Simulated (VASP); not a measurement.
A run of VASP 6.6.1 is set up as follows.

The input INCAR:

```
SYSTEM = Eu4S3
PREC = Accurate ; ENCUT = 520
EDIFF = 1E-6 ; ISMEAR = 0
SIGMA = 0.05 ; LREAL = .FALSE.
LASPH = .TRUE. ; NELM = 200
ALGO = Normal ; ISIF = 2
LWAVE = .FALSE. ; LCHARG = .FALSE.
ISPIN = 2 ; MAGMOM = 7.56 7.56 7.56 7.56 0 0 0
LORBIT = 11 ; LMAXMIX = 6
LDAU = .TRUE. ; LDAUTYPE = 2
LDAUL = 3 -1 ; LDAUU = 6 0
LDAUJ = 0 0 ; LDAUPRINT = 1
LDIPOL = .TRUE. ; IDIPOL = 3
DIPOL = 0.5 0.5 0.500 ; GGA = PE
NBANDS = 56 ; GGA_COMPAT = .FALSE.
NELMDL = -8
```

File KPOINTS:

```
regular mesh
0
G
  9 9 1
  0 0 0
```

Contents of POSCAR:

```
Eu4S3
1.0
    4.2330618779      0.0000000000      0.0000000000
   -2.1165309389      3.6659391220      0.0000000000
    0.0000000000      0.0000000000     25.3688416504
Eu S
4 3
Direct
    0.3333333333      0.6666666667      0.2956382520
    0.0000000000      0.0000000000      0.4318794173
    0.6666666667      0.3333333333      0.5681205827
    0.3333333333      0.6666666667      0.7043617480
    0.6666666667      0.3333333333      0.3637588346
    0.3333333333      0.6666666667      0.5000000000
    0.0000000000      0.0000000000      0.6362411654
```

Potentials or basis: VASP PAW PBE potentials, release 64 (Eu, S).

Run with:

```sh
$ cat potpaw_PBE.64/Eu/POTCAR potpaw_PBE.64/S/POTCAR > POTCAR
$ mpirun -np 1 vasp_std > vasp.out
```

Task: What does it give for the largest force?

Result: 0.253 eV/Å.

Task: Estimate the net moment.

Result: 26.00 μB per cell.

Task: What does it give for the site moments?

Result: Eu +6.63, +6.69 (equal values listed once); S -0.08, -0.06 (equal values listed once) μB.

Forces on the atoms (eV/Å):
```
Eu   0.000  0.000  0.204
Eu   0.000  0.000  0.108
Eu   0.000  0.000 -0.108
Eu   0.000  0.000 -0.204
S    0.000  0.000 -0.253
S    0.000  0.000  0.000
S    0.000  0.000  0.253
```

Caveat: the highest band isn't always empty, so the run may have too few bands. The state reached can hang on the start; a lower one may exist.

Run time: the PBE+U single point behind this (7 atoms in its input) took 27 min of wall time on one MPI rank of Intel Xeon 6975P-C (Granite Rapids). The host was shared with other jobs, which can slow a run.

Follow-up:

There is a warning in the output of the VASP run above:

```
Your highest band is occupied at some k-points! Unless you are
performing a calculation for an insulator or semiconductor, without
unoccupied bands, you have included TOO FEW BANDS!! Please increase
the parameter NBANDS in file INCAR to ensure that the highest band
is unoccupied at all k-points. It is always recommended to include
a few unoccupied bands to accelerate the convergence of
molecular-dynamics runs (even for insulators or semiconductors),
since the presence of unoccupied bands improves wavefunction
prediction and helps to suppress 'band-crossings'.
```

With 56 bands the highest one wasn't always empty. A run without an empty band can't tell whether further states should be occupied, and if they should, its results are off.

The run was repeated with this line in the INCAR, and nothing else changed:

```
NBANDS = 79
```

The warning no longer appears.

|  | first run | second run |
| --- | --- | --- |
| energy per atom, σ → 0 (eV) | -9.4923 | -9.5827 |
| size of the cell's net moment (μB) | 26.00 | 29.38 |
| largest force on an atom (eV/Å) | 0.253 | 0.218 |

With the change the net moment rises by 3.38 μB and the energy per atom falls by 0.0904 eV. The two runs also end with different moments, so these changes may include one of magnetic state.

Both runs used VASP 6.6.1, the later one in a build with local bug fixes that don't change this comparison. The second took 56 min on one core of an Intel Xeon 6975P-C, on a shared host.
